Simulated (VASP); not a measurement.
# InSe: formation energy of a vacancy on the In site, part 3 of 9

Wanted: what a vacancy on the In site costs in InSe and how the lattice relaxes round it. The start is a cell from a database of measured crystal structures.

VASP 6.6.1, plane waves and PAW; the level of theory is named at each step.

So far. Step 2 (The host at zero pressure): The run ended after 12 ionic steps, 1.932 eV below its first step, once forces and stress met EDIFFG = -0.02. The relaxed cell has a = 4.029, c = 17.014 Å (conventional setting).

The database entry behind the starting cell differs from later determinations by our own check (c about 1.7 % long), so it need not match the best structure at ambient conditions.

## 3. Screening in the host (continued)

Level of this step: PBEsol; plane waves and PAW (In, Se) (VASP).

Parts of OUTCAR (step 3):

```text
  LATTYP: Found a hexagonal cell.
 ALAT       =     4.0286037980
 C/A-ratio  =     4.2233083354

 Found     16 irreducible k-points:

   k-points           NKPTS =     16   k-points in BZ     NKDIM =     16   number of bands    NBANDS=     26

   dimension x,y,z NGX =    24 NGY =   24 NGZ =   96
   dimension x,y,z NGXF=    48 NGYF=   48 NGZF=  192

   ENCUT  =  300.0 eV  22.05 Ry    4.70 a.u.   5.69  5.69 24.03*2*pi/ulx,y,z

   NELECT =      36.0000    total number of electrons

  Total       -0.1269069     -0.1269069      0.0637381      0.0000000     -0.0000000      0.0000000
  in kB       -0.8502543     -0.8502543      0.4270344      0.0000000     -0.0000000      0.0000000
  external PRESSURE =      -0.4244914 kB  Pullay stress =       0.0000000 kB

  energy-cutoff  :      300.00
  volume of cell :      239.14
      direct lattice vectors                 reciprocal lattice vectors
     4.028603798  0.000000000  0.000000000     0.248224956  0.143312745  0.000000000
    -2.014301899  3.488873231  0.000000000     0.000000000  0.286625490  0.000000000
     0.000000000  0.000000000 17.014036000     0.000000000  0.000000000  0.058775002

 POSITION                                       TOTAL-FORCE (eV/Angst)
 -----------------------------------------------------------------------------------
      2.01430      1.16296     14.14559         0.000000     -0.000000      0.000543
     -0.00000      2.32592      5.63857        -0.000000      0.000000      0.000543
      2.01430      1.16296     11.37546        -0.000000     -0.000000     -0.000543
     -0.00000      2.32592      2.86845        -0.000000      0.000000     -0.000543
      2.01430      1.16296      6.92482         0.000000     -0.000000      0.014746
     -0.00000      2.32592     15.43184         0.000000      0.000000      0.014746
      2.01430      1.16296      1.58220         0.000000      0.000000     -0.014746
     -0.00000      2.32592     10.08922        -0.000000      0.000000     -0.014746
 -----------------------------------------------------------------------------------
    total drift:                                0.000000     -0.000000      0.000000

 MACROSCOPIC STATIC DIELECTRIC TENSOR (including local field effects in DFT)
 ------------------------------------------------------
           8.401321     0.000000     0.000000
           0.000000     8.401321    -0.000000
           0.000000     0.000000    22.015616
 ------------------------------------------------------

 PIEZOELECTRIC TENSOR (including local field effects)  for field in x, y, z        (C/m^2)
          XX          YY          ZZ          XY          YZ          ZX
  --------------------------------------------------------------------------------
  x     0.00000     0.00000     0.00000     0.00000     0.00000     0.00000
  y     0.00000     0.00000     0.00000     0.00000     0.00000     0.00000
  z     0.00000     0.00000     0.00000     0.00000     0.00000     0.00000

 BORN EFFECTIVE CHARGES (including local field effects) (in |e|, cummulative output)
 ---------------------------------------------------------------------------------
 ion    1
    1     2.45674     0.00000     0.00000
    2     0.00000     2.45674     0.00000
    3     0.00000    -0.00000     1.12904
 ion    2
    1     2.45674     0.00000     0.00000
    2     0.00000     2.45674    -0.00000
    3     0.00000     0.00000     1.12904
 ion    3
    1     2.45674     0.00000    -0.00000
    2     0.00000     2.45674     0.00000
    3     0.00000     0.00000     1.12904
 ion    4
    1     2.45674     0.00000     0.00000
    2     0.00000     2.45674     0.00000
    3     0.00000    -0.00000     1.12904
 ion    5
    1    -2.45674     0.00000     0.00000
    2     0.00000    -2.45674    -0.00000
    3    -0.00000     0.00000    -1.12904
 ion    6
    1    -2.45674     0.00000     0.00000
    2     0.00000    -2.45674     0.00000
    3    -0.00000    -0.00000    -1.12904
 ion    7
    1    -2.45674     0.00000     0.00000
    2     0.00000    -2.45674     0.00000
    3     0.00000    -0.00000    -1.12904
 ion    8
    1    -2.45674     0.00000     0.00000
    2     0.00000    -2.45674    -0.00000
    3    -0.00000     0.00000    -1.12904

 Eigenvectors and eigenvalues of the dynamical matrix
 ----------------------------------------------------

   1 f  =    6.878382 THz    43.218146 2PiTHz  229.438114 cm-1    28.446688 meV
             X         Y         Z           dx          dy          dz
      2.014302  1.162958 14.145590     0.000000   -0.000000    0.414292
     -0.000000  2.325915  5.638572     0.000000   -0.000000   -0.414292
      2.014302  1.162958 11.375464     0.000000    0.000000   -0.414292
     -0.000000  2.325915  2.868446     0.000000   -0.000000    0.414292
      2.014302  1.162958  6.924819    -0.000000    0.000000    0.279932
     -0.000000  2.325915 15.431837    -0.000000    0.000000   -0.279932
      2.014302  1.162958  1.582199    -0.000000    0.000000   -0.279932
     -0.000000  2.325915 10.089217    -0.000000   -0.000000    0.279932

   2 f  =    6.840568 THz    42.980558 2PiTHz  228.176797 cm-1    28.290305 meV
             X         Y         Z           dx          dy          dz
      2.014302  1.162958 14.145590    -0.000000   -0.000000   -0.413020
     -0.000000  2.325915  5.638572     0.000000   -0.000000   -0.413020
[...]
X         Y         Z           dx          dy          dz
      2.014302  1.162958 14.145590    -0.000002   -0.319107    0.000000
     -0.000000  2.325915  5.638572    -0.000002   -0.319107    0.000000
      2.014302  1.162958 11.375464    -0.000002   -0.319107    0.000000
     -0.000000  2.325915  2.868446    -0.000002   -0.319107    0.000000
      2.014302  1.162958  6.924819     0.000002    0.384929   -0.000000
     -0.000000  2.325915 15.431837     0.000002    0.384929   -0.000000
      2.014302  1.162958  1.582199     0.000002    0.384929   -0.000000
     -0.000000  2.325915 10.089217     0.000002    0.384929   -0.000000

   6 f  =    5.307340 THz    33.347004 2PiTHz  177.033822 cm-1    21.949387 meV
             X         Y         Z           dx          dy          dz
      2.014302  1.162958 14.145590     0.319107   -0.000002   -0.000000
     -0.000000  2.325915  5.638572     0.319107   -0.000002   -0.000000
      2.014302  1.162958 11.375464     0.319107   -0.000002   -0.000000
     -0.000000  2.325915  2.868446     0.319107   -0.000002    0.000000
      2.014302  1.162958  6.924819    -0.384929    0.000002    0.000000
     -0.000000  2.325915 15.431837    -0.384929    0.000002    0.000000
      2.014302  1.162958  1.582199    -0.384929    0.000002    0.000000
     -0.000000  2.325915 10.089217    -0.384929    0.000002    0.000000

   7 f  =    5.303548 THz    33.323176 2PiTHz  176.907327 cm-1    21.933703 meV
             X         Y         Z           dx          dy          dz
      2.014302  1.162958 14.145590     0.000001   -0.317442   -0.000000
     -0.000000  2.325915  5.638572    -0.000001    0.317442   -0.000000
      2.014302  1.162958 11.375464     0.000001   -0.317442   -0.000000
     -0.000000  2.325915  2.868446    -0.000001    0.317442   -0.000000
      2.014302  1.162958  6.924819     0.000001   -0.386303    0.000000
     -0.000000  2.325915 15.431837    -0.000001    0.386303    0.000000
      2.014302  1.162958  1.582199     0.000001   -0.386303    0.000000
     -0.000000  2.325915 10.089217    -0.000001    0.386303    0.000000

   8 f  =    5.303548 THz    33.323176 2PiTHz  176.907327 cm-1    21.933703 meV
             X         Y         Z           dx          dy          dz
      2.014302  1.162958 14.145590    -0.317442   -0.000001    0.000000
     -0.000000  2.325915  5.638572     0.317442    0.000001    0.000000
      2.014302  1.162958 11.375464    -0.317442   -0.000001    0.000000
     -0.000000  2.325915  2.868446     0.317442    0.000001    0.000000
      2.014302  1.162958  6.924819    -0.386303   -0.000001   -0.000000
     -0.000000  2.325915 15.431837     0.386303    0.000001   -0.000000
      2.014302  1.162958  1.582199    -0.386303   -0.000001   -0.000000
     -0.000000  2.325915 10.089217     0.386303    0.000001   -0.000000

   9 f  =    5.194267 THz    32.636540 2PiTHz  173.262087 cm-1    21.481751 meV
             X         Y         Z           dx          dy          dz
      2.014302  1.162958 14.145590     0.000002    0.308703    0.000000
     -0.000000  2.325915  5.638572     0.000002    0.308703    0.000000
      2.014302  1.162958 11.375464    -0.000002   -0.308703    0.000000
     -0.000000  2.325915  2.868446    -0.000002   -0.308703    0.000000
      2.014302  1.162958  6.924819    -0.000002   -0.393322   -0.000000
     -0.000000  2.325915 15.431837    -0.000002   -0.393322   -0.000000
      2.014302  1.162958  1.582199     0.000002    0.393322   -0.000000
     -0.000000  2.325915 10.089217     0.000002    0.393322   -0.000000

  10 f  =    5.194267 THz    32.636540 2PiTHz  173.262087 cm-1    21.481751 meV
             X         Y         Z           dx          dy          dz
      2.014302  1.162958 14.145590    -0.308703    0.000002   -0.000000
     -0.000000  2.325915  5.638572    -0.308703    0.000002   -0.000000
      2.014302  1.162958 11.375464     0.308703   -0.000002   -0.000000
     -0.000000  2.325915  2.868446     0.308703   -0.000002    0.000000
      2.014302  1.162958  6.924819     0.393322   -0.000002    0.000000
     -0.000000  2.325915 15.431837     0.393322   -0.000002    0.000000
      2.014302  1.162958  1.582199    -0.393322    0.000002    0.000000
     -0.000000  2.325915 10.089217    -0.393322    0.000002    0.000000

  11 f  =    5.189979 THz    32.609600 2PiTHz  173.119063 cm-1    21.464019 meV
             X         Y         Z           dx          dy          dz
      2.014302  1.162958 14.145590     0.000000   -0.310466   -0.000000
     -0.000000  2.325915  5.638572    -0.000000    0.310466    0.000000
      2.014302  1.162958 11.375464    -0.000000    0.310466   -0.000000
     -0.000000  2.325915  2.868446     0.000000   -0.310466    0.000000
    [... 145 further lines ...]
      2.014302  1.162958  1.582199    -0.011213   -0.318910    0.000000
     -0.000000  2.325915 10.089217    -0.011213   -0.318910    0.000000

 MACROSCOPIC STATIC DIELECTRIC TENSOR IONIC CONTRIBUTION
 ------------------------------------------------------
           3.388092     0.000000     0.000000
           0.000000     3.388092    -0.000000
           0.000000    -0.000000     0.604108
 ------------------------------------------------------

 ELASTIC MODULI CONTR FROM IONIC RELAXATION (kBar)
 Direction    XX          YY          ZZ          XY          YZ          ZX
 --------------------------------------------------------------------------------
 XX        -364.0844   -104.9267   -214.4792      0.0000     -0.0000      0.0000
 YY        -104.9267   -364.0844   -214.4792     -0.0000     -0.0000     -0.0000
 ZZ        -214.4792   -214.4792   -699.5858     -0.0000      0.0000      0.0000
 XY           0.0000     -0.0000     -0.0000   -129.5788     -0.0000      0.0000
 YZ           0.0000     -0.0000      0.0000     -0.0000   -279.4318     -0.0000
 ZX           0.0000     -0.0000      0.0000      0.0000     -0.0000   -341.7478
 --------------------------------------------------------------------------------

 PIEZOELECTRIC TENSOR IONIC CONTR  for field in x, y, z        (C/m^2)
          XX          YY          ZZ          XY          YZ          ZX
  --------------------------------------------------------------------------------
  x     0.00000    -0.00000     0.00000     0.00000     0.00000    -0.00000
  y     0.00000    -0.00000     0.00000     0.00000     0.00000    -0.00000
  z    -0.00000    -0.00000    -0.00000     0.00000    -0.00000    -0.00000

[... 2 parts as in an earlier step ...]

[... 3 further parts left out ...]
```

CONTCAR:

```
InSe
   1.00000000000000
     4.0286037979999998    0.0000000000000000    0.0000000000000000
    -2.0143018989999999    3.4888732308999999    0.0000000000000000
     0.0000000000000000    0.0000000000000000   17.0140360000000008
  In              Se
     4     4
Direct
     0.6666666667000030    0.3333333332999970    0.8314070553999997
     0.3333333332999970    0.6666666667000030    0.3314070553999997
     0.6666666667000030    0.3333333332999970    0.6685929446000003
     0.3333333332999970    0.6666666667000030    0.1685929446000003
     0.6666666667000030    0.3333333332999970    0.4070062333999971
     0.3333333332999970    0.6666666667000030    0.9070062333999971
     0.6666666667000030    0.3333333332999970    0.0929937666000029
     0.3333333332999970    0.6666666667000030    0.5929937666000029
```

Energies printed during the response cycles are not total energies of the cell. With a direct gap this small, the dielectric response converges slowly with the mesh, so tensor and charges are uncertain; a mesh that holds the point of the least gap tends to give too large a tensor.

Numbers from this step:

```yaml
pressure_of_the_cell: -0.04245 GPa
largest_force_of_the_cell: 0.01475 eV/Å
fermi_energy: 2.802 eV
gap_on_the_k_mesh: 0.3947 eV
least_direct_gap_on_the_k_mesh: 0.3947 eV
```

Electronic dielectric tensor with local fields:

```
 8.40  0.00  0.00
 0.00  8.40  0.00
 0.00  0.00 22.02
```

Ionic part of the static dielectric tensor:

```
3.39 0.00 0.00
0.00 3.39 0.00
0.00 0.00 0.60
```

Born effective charge (e), principal values of the symmetric part by kind of site:

```csv
atom,atoms with these values,low,middle,high,mean
In1,4,1.13,2.46,2.46,2.01
Se5,4,-2.46,-2.46,-1.13,-2.01
```

In full for In1:

```
2.46 0.00 0.00
0.00 2.46 0.00
0.00 0.00 1.13
```

Lines of the infrared spectrum (strongest = 100):

```csv
position (cm⁻¹),lines merged,"squared mode dipole, relative"
13,2,0.0
22,1,0.0
36,2,0.0
37,2,0.0
103,1,0.0
106,1,0.0
173,4,0.0
177,4,100
193,1,11
203,1,0.0
228,1,0.0
229,1,0.0
```

The electrons screen with a mean of 12.94 and the ions add 2.46; the sum enters the correction.

Wall times in the study that this comes from, which may hold more runs than are used here (VASP), all on 4 MPI ranks of AMD EPYC 7R43 (Zen 3), shared host:

| run | level | formula | atoms | charge | k-mesh | cutoff | wall time |
| --- | --- | --- | --- | --- | --- | --- | --- |
| cell relaxation | PBEsol | InSe | 8 | 0 | 5×5×2 | 350 eV | 3.2 min |
| DFPT phonons and dielectric response | PBEsol | InSe | 8 | 0 | 7×7×2 | 300 eV | 7.3 min |
| SCF | PBEsol | InSe | 32 | 0 | 2×2×1 | 300 eV | 15 s |
| cell relaxation | PBEsol | In | 1 | 0 | 11×11×11 | 300 eV | 6 s |
| cell relaxation | PBEsol | Se | 3 | 0 | 7×7×6 | 300 eV | 33 s |
| relaxation of atoms | PBEsol | In15Se16 | 31 | -1 | 2×2×1 | 300 eV | 12 min |
| relaxation of atoms | PBEsol, spin-polarised | In15Se16 | 31 | -2 | 2×2×1 | 300 eV | 22 min |

## A fault in the set-up: too coarse a k mesh for the dielectric tensor

The dielectric tensor of the dielectric run of InSe at PBEsol comes from a 7×7×2 mesh. It converges far more slowly with the k mesh than the energy does, because the transitions with the least energy weigh most and often lie in a small part of the zone. VASP doesn't warn of that, so only denser meshes can show it.

The rerun has a denser mesh (without the modes, to save time). Changes to INCAR:

```diff
-KPAR = 4
-IBRION = 8
-NSW = 1
```

KPOINTS:

```
Automatic mesh
0
Gamma
42 42 12
0 0 0
```

VASP rounds the bands to 32 for these ranks. The runs side by side:

| run | k mesh | ε∞ xx | ε∞ zz | Born charge xx of the first In (e) | Born charge xx of the first Se (e) | wall time |
| --- | --- | --- | --- | --- | --- | --- |
| first run | 7×7×2 | 8.401 | 22.016 | 2.457 | -2.457 | 7.3 min |
| the same again | 7×7×2 | 8.401 | 22.016 | 2.457 | -2.457 | 1.7 min (on 32 ranks) |
| test | 11×11×3 | 8.044 | 11.717 | 2.424 | -2.424 | 84 s (on 32 ranks) |
| test | 14×14×4 | 8.027 | 9.799 | 2.422 | -2.422 | 3.1 min (on 32 ranks) |
| test | 21×21×6 | 8.034 | 8.812 | 2.422 | -2.422 | 8.2 min (on 32 ranks) |
| test | 28×28×8 | 8.038 | 8.619 | 2.422 | -2.422 | 17 min (on 32 ranks) |
| rerun | 42×42×12 | 8.040 | 8.546 | 2.422 | -2.422 | 1.6 h |

The last step of the series changes these results by at most 0.073 in ε∞ and 0.001 e, which is about how well the rerun is converged in this setting. The first run was on 4 MPI ranks of AMD EPYC 7R43 (Zen 3), shared host. The new runs used another build of VASP 6.6.1, and the rerun was on 8 MPI ranks of AMD EPYC (Zen 3) in a virtual machine, shared host.

ε∞ xx goes from 8.401 to 8.040 (-4.3 %) and ε∞ zz goes from 22.016 to 8.546 (-61.2 %). The new values replace the first ones. The other numbers above are still those of the first settings.

[end of part 3 of 9]

[Lines on the potential files, build, host, timing and source positions are cut from VASP's logs without a mark.]

[Logs are printed without paths, hosts, clocks, repeated set-up lines and the standing remarks that a program may print on its own settings, such as how far it seeks lower states.]

[Hosts, paths, dates, database ids (printed as entryN), source tags and the programs' standing remarks are cut or masked in the printed files.]

[In band tables of VASP the shares of atoms and orbitals are scaled to a sum of 1 inside the atoms' spheres.]

[Runs that stopped without an error message from VASP are left out.]
